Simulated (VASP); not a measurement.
# ZnSe (F-43m) under a change of volume, part 2 of 2

Wanted: the response of ZnSe to a change of volume, as a table, with a fit that predicts a row left out.

VASP 6.6.1, plane waves and PAW; the level of theory is named at each step.

So far. Step 5 (Band edges, r2SCAN): The run ends at a pressure of -0.75 GPa.

### 6. Band edges, HSE06

Short lines in KPOINTS_OPT sample the zone centre, for masses, and the other valleys.

Level: HSE06; plane waves and PAW (Zn, Se).

INCAR

```
SYSTEM = ZnSe
PREC = Accurate
ENCUT = 450
EDIFF = 1E-06
NELM = 100
ISMEAR = 0
SIGMA = 0.02
LREAL = .FALSE.
ALGO = Normal
LHFCALC = .TRUE.
AEXX = 0.25
GGA = PE
HFSCREEN = 0.2
LASPH = .TRUE.
NBANDS = 14
PRECFOCK = Fast
LWAVE = .FALSE.
LCHARG = .FALSE.
KPAR = 4
```

POSCAR

```
ZnSe
1.0
    0.0000000000      2.8419708868      2.8419708868
    2.8419708868      0.0000000000      2.8419708868
    2.8419708868      2.8419708868      0.0000000000
Zn Se
1 1
Direct
    0.0000000000      0.0000000000      0.0000000000
    0.2500000000      0.2500000000      0.2500000000
```

KPOINTS

```
Automatic mesh
0
Gamma
5 5 5
0 0 0
```

KPOINTS_OPT

```
Line mode
6
Line-mode
Reciprocal
  0.00000000   0.00000000   0.00000000
  0.02261569   0.02261569  -0.00000000

  0.00000000   0.00000000   0.00000000
 -0.00000000  -0.02261569  -0.02261569

  0.31000000   0.31000000   0.00000000
  0.50000000   0.50000000   0.00000000

  0.00000000   0.31000000   0.31000000
  0.00000000   0.50000000   0.50000000

  0.45000000   0.45000000   0.45000000
  0.50000000   0.50000000   0.50000000

  0.45000000   0.00000000   0.00000000
  0.50000000   0.00000000   0.00000000

  0.42500000   0.42500000   0.00000000
  0.42500000   0.44761569   0.02261569

  0.50000000   0.50000000   0.50000000
  0.48400830   0.51599170   0.50000000
```

The projector-augmented-wave data sets are Zn and Se (LDA family, release 64).

Started as:

```sh
> mpirun -np 4 vasp_std
```

Log:

```text
[banner, memory and clock lines left out]
running    4 mpi-ranks, on    1 nodes
[...]
[... a notice as in an earlier step ...]

 LDA part: xc-table for (Slater+PW92), standard interpolation
 found WAVECAR, reading the header
 POSCAR, INCAR and KPOINTS ok, starting setup
[...]
reading WAVECAR
 the WAVECAR file was read successfully
 initial charge from wavefunction
 entering main loop
       N       E                     dE             d eps       ncg     rms          rms(c)
DAV:   1    -0.749360401913E+01   -0.74936E+01   -0.14440E+00   364   0.316E+01    0.289E+00
DAV:   2    -0.744921056564E+01    0.44393E-01   -0.28080E-01   316   0.112E+01    0.151E+00
DAV:   3    -0.744716103788E+01    0.20495E-02   -0.30456E-02   340   0.301E+00    0.951E-01
DAV:   4    -0.744626459007E+01    0.89645E-03   -0.26217E-03   286   0.646E-01    0.569E-01
[...]
DAV:   8    -0.744598054812E+01    0.58671E-05   -0.41631E-06   286   0.159E-02    0.533E-02
DAV:   9    -0.744597903523E+01    0.15129E-05   -0.15267E-06   298   0.982E-03    0.278E-02
DAV:  10    -0.744597871700E+01    0.31824E-06   -0.53123E-07   200   0.617E-03
   1 F= -.74459787E+01 E0= -.74459787E+01  d E =-.277254E-23
 Start KPOINTS_OPT (optional k-point list driver)
k-point batch [1-10\48]
       N       E                     dE             ncg
DAV:   1     0.254245678024E+03   -0.32155E+02      280
DAV:   2    -0.806500358250E+03   -0.10607E+04      298
DAV:   3    -0.897582404860E+03   -0.91082E+02      304
DAV:   4    -0.899922282544E+03   -0.23399E+01      304
DAV:   5    -0.899943433929E+03   -0.21151E-01      340
DAV:   6    -0.899943613347E+03   -0.17942E-03      334
DAV:   7    -0.899943615273E+03   -0.19261E-05      220
DAV:   8    -0.899943615384E+03   -0.11103E-06      254
[...]
k-point batch [41-48\48]
       N       E                     dE             ncg
DAV:   1     0.121550851621E+04   -0.42081E+04      224
DAV:   2     0.362151961560E+03   -0.85336E+03      230
DAV:   3     0.304789337558E+03   -0.57363E+02      278
DAV:   4     0.303817149294E+03   -0.97219E+00      266
DAV:   5     0.303809869873E+03   -0.72794E-02      272
DAV:   6     0.303809813660E+03   -0.56212E-04      272
DAV:   7     0.303809813074E+03   -0.58671E-06      198
```

Elapsed: 14 min, on 4 MPI ranks of AMD EPYC 7R43, shared host; peak memory 0.93 GiB; 56 min of CPU time.

OUTCAR, selected parts (step 6):

```text
 POSITION                                       TOTAL-FORCE (eV/Angst)
 -----------------------------------------------------------------------------------
      0.00000      0.00000      0.00000         0.000000      0.000000      0.000000
      1.42099      1.42099      1.42099        -0.000000     -0.000000     -0.000000
 -----------------------------------------------------------------------------------
    total drift:                               -0.000185     -0.000130     -0.000093

  FREE ENERGIE OF THE ION-ELECTRON SYSTEM (eV)
  ---------------------------------------------------
  free  energy   TOTEN  =        -7.4459787170 eV

  energy  without entropy=       -7.4459787170  energy(sigma->0) =       -7.44597872

[... 1 part as in an earlier step ...]

[... 2 further parts left out ...]
[key lines of the parts left out:]
E-fermi :   1.2073
```

Numbers from this step:

```
energy(sigma→0) of the program : -7.4460 eV
```

### 7. The table

Hybrid runs start from orbitals of a short LDA run, not shown.

Runs beyond LDA use the data sets made with LDA; this shifts their levels slightly, and their total energies have another zero (at TB-mBJ, which has no energy functional, they mean nothing).

The other members went through these steps as far as the tables show, with the same cutoff and, step by step, the same mesh; 48 runs are not shown. The session took 13 core hours (wall time by ranks) on a shared machine.

The dielectric columns come from linear-response runs at LDA, run where the gap exceeds a picked 1.2 eV, on a mesh of 10×10×10.

```tsv
volume over the relaxed volume	volume (Å³/atom)	pressure (GPa)	energy above the unstrained row (meV/atom)	gap on the mesh, LDA (eV)	ε∞ (mean)	static ε (mean)	largest Born charge, mean of the diagonal (e)	lowest optical mode (cm⁻¹)	highest mode without LO–TO splitting (cm⁻¹)
0.940	20.355	5.120	20.404	1.541	7.448	9.503	1.883	241.400	241.400
0.955	20.680	3.678	11.308	1.472	7.495	9.672	1.909	235.974	235.974
0.970	21.005	2.349	5.015	1.404	7.550	9.855	1.934	230.571	230.571
0.985	21.330	1.127	1.324	1.338	7.613	10.083	1.959	223.795	223.795
1	21.655	0.004	0.000	1.274	7.685	10.309	1.984	218.218	218.218
1.015	21.980	-1.030	0.861	1.211	7.767	10.538	2.008	213.407	213.407
1.030	22.304	-1.983	3.749	1.151					
1.045	22.629	-2.858	8.461	1.091					
1.060	22.954	-3.663	14.893	1.034
```

A blank entry does not apply, was not run or did not finish.

A cubic of the pressure in ln(V/V₀) through all rows has the slope −B at V₀: B = 72 GPa, and its curvature gives B′ = 4.6.

Band edges at TB-mBJ with spin-orbit coupling, counted from the valence-band top at Γ, spin-orbit pairs averaged:

```tsv
volume over the relaxed volume	gap (eV)	conduction band at Γ (eV)	Δ or X valley along z (eV)	lowest conduction level at L, [111] (eV)	second valence level below the top (eV)	third valence level below the top (eV)
0.940	3.077	3.077	3.514	3.785	0.000	0.359
0.955	3.017	3.017	3.566	3.768	0.000	0.359
0.970	2.959	2.959	3.617	3.752	0.000	0.358
0.985	2.903	2.903	3.666	3.735	0.000	0.357
1	2.847	2.847	3.712	3.716	0.000	0.357
1.015	2.793	2.793	3.756	3.699	0.000	0.356
1.030	2.737	2.737	3.796	3.680	0.000	0.355
1.045	2.682	2.682	3.833	3.660	0.000	0.355
1.060	2.627	2.627	3.867	3.639	0.000	0.354
```

Conduction masses, in electron masses (the axis is [001]):

```tsv
volume over the relaxed volume	conduction mass at Γ, along the strain axis or the normal of the plane
0.940	0.192
0.955	0.192
0.970	0.189
0.985	0.189
1	0.189
1.015	0.188
1.030	0.188
1.045	0.188
1.060	0.187
```

Band edges at r2SCAN, counted from the valence-band top at Γ:

```tsv
volume over the relaxed volume	gap (eV)	conduction band at Γ (eV)	Δ or X valley along z (eV)	lowest conduction level at L, [111] (eV)	second valence level below the top (eV)	third valence level below the top (eV)
0.940	2.371	2.371	3.074	3.266	0.000	0.000
0.955	2.297	2.297	3.115	3.237	0.000	0.000
0.970	2.225	2.225	3.156	3.209	0.000	0.000
0.985	2.155	2.155	3.194	3.182	0.000	0.000
1	2.086	2.086	3.231	3.154	0.000	0.000
1.015	2.019	2.019	3.267	3.126	0.000	0.000
1.030	1.954	1.954	3.300	3.098	0.000	0.000
1.045	1.890	1.890	3.333	3.070	0.000	0.000
1.060	1.828	1.828	3.364	3.042	0.000	0.000
```

Conduction masses, in electron masses (the axis is [001]):

```tsv
volume over the relaxed volume	conduction mass at Γ, along the strain axis or the normal of the plane
0.940	0.140
0.955	0.138
0.970	0.136
0.985	0.133
1	0.131
1.015	0.129
1.030	0.126
1.045	0.124
1.060	0.122
```

Band edges at HSE06, counted from the valence-band top at Γ, with one row partly withheld:

```tsv
volume over the relaxed volume	gap (eV)	conduction band at Γ (eV)	Δ or X valley along z (eV)	lowest conduction level at L, [111] (eV)	second valence level below the top (eV)	third valence level below the top (eV)
0.940	2.949	2.950	3.610	3.899	0.000	0.000
0.955	2.874	2.874	3.652	3.869	0.000	0.000
0.970	2.800	2.800	3.692	3.839	0.000	0.000
0.985	2.727	2.727	3.731	3.808	0.000	0.000
1	2.656	2.656	3.768	3.778	0.000	0.000
1.015	?	?	3.804	3.748	0.000	0.000
1.030	2.519	2.519	3.838	3.718	0.000	0.000
1.045	2.453	2.453	3.870	3.688	0.000	0.000
1.060	2.388	2.388	3.901	3.658	0.000	0.000
```

Conduction masses, in electron masses (the axis is [001]):

```tsv
volume over the relaxed volume	conduction mass at Γ, along the strain axis or the normal of the plane
0.940	0.146
0.955	0.144
0.970	0.142
0.985	0.140
1	0.138
1.015	0.136
1.030	0.134
1.045	0.133
1.060	0.131
```

### 8. A fit to the known rows

The quantity to fit is the conduction level at Γ above the mean of the three top valence levels at HSE06: 2.950, 2.874, 2.800, 2.727, 2.656, 2.519, 2.453, 2.388 eV in the rows shown.

A least-squares parabola through the 8 rows shown, with u the logarithm of the volume ratio: E = 1.064 u² − 4.670 u + 2.656 (eV), r.m.s. residual 4.1e-5 eV.

At u = 0.01489 this predicts 2.5872 eV.

### 9. Prediction against calculation

The calculation gives 2.5871 eV, so the prediction is 0.0001 eV too high.

### 10. Results

```
bulk modulus                                                                                 : 72 GPa
gap of the unstrained cell, TB-mBJ with spin-orbit coupling                                  : 2.85 eV
gap of the unstrained cell, r2SCAN                                                           : 2.09 eV
gap of the unstrained cell, HSE06                                                            : 2.66 eV
dE/d ln V of the conduction level at Γ above the mean of the three top valence levels, HSE06 : -4.67 eV
error of the predicted row                                                                   : 0.1 meV
```

The electronic dielectric constant goes from 7.45 at 0.94 to 7.77 at 1.01 of the relaxed volume; d ln / d ln V = 0.55. The static dielectric constant goes from 9.50 at 0.94 to 10.5 at 1.01 of the relaxed volume; d ln / d ln V = 1.36. The highest mode without LO–TO splitting (cm⁻¹) goes from 241 at 0.94 to 213 at 1.01 of the relaxed volume; d ln / d ln V = -1.64, a Grüneisen parameter of 1.64. At TB-mBJ with spin-orbit coupling the lowest conduction valley is Γ throughout, and the gap runs between 2.63 and 3.08 eV. At r2SCAN the lowest conduction valley is Γ throughout, and the gap runs between 1.83 and 2.37 eV. At HSE06 the lowest conduction valley is Γ throughout, and the gap runs between 2.39 and 2.95 eV. Hole masses are left out throughout, since the top bands are degenerate or cross in many series; of conduction masses, those of the Γ, L and (for Si and Ge under (001) strain) Δ valleys are kept where they change by under an eighth between rows. TB-mBJ is a potential fitted for gaps; it has no energy functional, so its total energies and forces mean nothing, and its bands tend to come out too narrow. r2SCAN opens gaps somewhat over GGA but leaves them below measured values as a rule. HSE06 ran on a coarser mesh than the semilocal levels. Spin-orbit coupling is left out at r2SCAN and HSE06, so the valence splittings there lack it. Δ or X levels are the lowest on their line, refined by a parabola unless they lie at X; the gap is read from all points sampled and can differ from the lowest valley by some meV, or by tens of meV where strain moves the valence top off Γ. Temperature, zero-point motion and excitons are left out.

### Correction: too coarse a k mesh for the dielectric tensor

The input and log of the main run discussed here aren't shown above.

The dielectric tensor of the phonon run of ZnSe at LDA with 21.98 Å³ of cell an atom comes from a 10×10×10 mesh. It converges far more slowly with the k mesh than the energy does, because the transitions with the least energy weigh most and often lie in a small part of the zone. VASP doesn't warn of that, so only denser meshes can show it.

The rerun has a denser mesh (without the modes, to save time). Changes to INCAR:

```diff
-KPAR = 4
+KPAR = 16
-IBRION = 8
-NSW = 1
```

KPOINTS:

```
Automatic mesh
0
Gamma
20 20 20
0 0 0
```

KPAR shares the k points among the ranks. The runs side by side:

| run | k mesh | ε∞ xx | Born charge xx of the first Zn (e) | Born charge xx of the first Se (e) | wall time |
| --- | --- | --- | --- | --- | --- |
| first run | 10×10×10 | 7.767 | 2.008 | -2.008 | 6.1 min |
| the same again | 10×10×10 | 7.767 | 2.008 | -2.008 | 73 s |
| test | 15×15×15 | 7.516 | 1.996 | -1.996 | 1.7 min |
| rerun | 20×20×20 | 7.483 | 1.995 | -1.995 | 3.7 min |

The last step of the series changes these results by at most 0.033 in ε∞ and 0.001 e, which is about how well the rerun is converged in this setting. The first run was on 4 MPI ranks of AMD EPYC 7R43 (Zen 3), shared host. The new runs used another build of VASP 6.6.1, on 16 MPI ranks of AMD EPYC (Zen 3) in a virtual machine, shared host.

The same test was made on these other runs of the study:

| run | quantity | first | rerun | wall time, on various hosts |
| --- | --- | --- | --- | --- |
| LDA phonon run, first cell vector 3.861 Å, rerun on 20×20×20 | ε∞ xx | 7.448 | 7.292 | 6.1 min (4 ranks) → 4.1 min (16 ranks) |
|  | Born charge xx of the first Zn (e) | 1.883 | 1.874 |  |
| LDA phonon run, first cell vector 3.882 Å, rerun on 20×20×20 | ε∞ xx | 7.495 | 7.321 | 5.6 min (4 ranks) → 9.7 min (8 ranks) |
|  | Born charge xx of the first Zn (e) | 1.909 | 1.899 |  |
| LDA phonon run, first cell vector 3.902 Å, rerun on 20×20×20 | ε∞ xx | 7.550 | 7.355 | 5.8 min (4 ranks) → 2.8 min (16 ranks) |
|  | Born charge xx of the first Zn (e) | 1.934 | 1.924 |  |
| LDA phonon run, first cell vector 3.922 Å, rerun on 20×20×20 | ε∞ xx | 7.613 | 7.393 | 6.1 min (4 ranks) → 2.7 min (16 ranks) |
|  | Born charge xx of the first Zn (e) | 1.959 | 1.948 |  |
| LDA phonon run, first cell vector 3.942 Å, rerun on 20×20×20 | ε∞ xx | 7.685 | 7.436 | 6.7 min (4 ranks) → 4.3 min (16 ranks) |
|  | Born charge xx of the first Zn (e) | 1.984 | 1.972 |  |

ε∞ xx goes from 7.767 to 7.483 (-3.7 %). These values supersede the first ones. Other numbers and conclusions that rest on the first run may be off too.

[Lines on the potential files, build, host, timing and source positions are cut from VASP's logs without a mark.]

[Logs are printed without paths, hosts, clocks, repeated set-up lines and the standing remarks that a program may print on its own settings, such as how far it seeks lower states.]

[Hosts, paths, dates, database ids (printed as entryN), source tags and the programs' standing remarks are cut or masked in the printed files.]

[In band tables of VASP the shares of atoms and orbitals are scaled to a sum of 1 inside the atoms' spheres.]
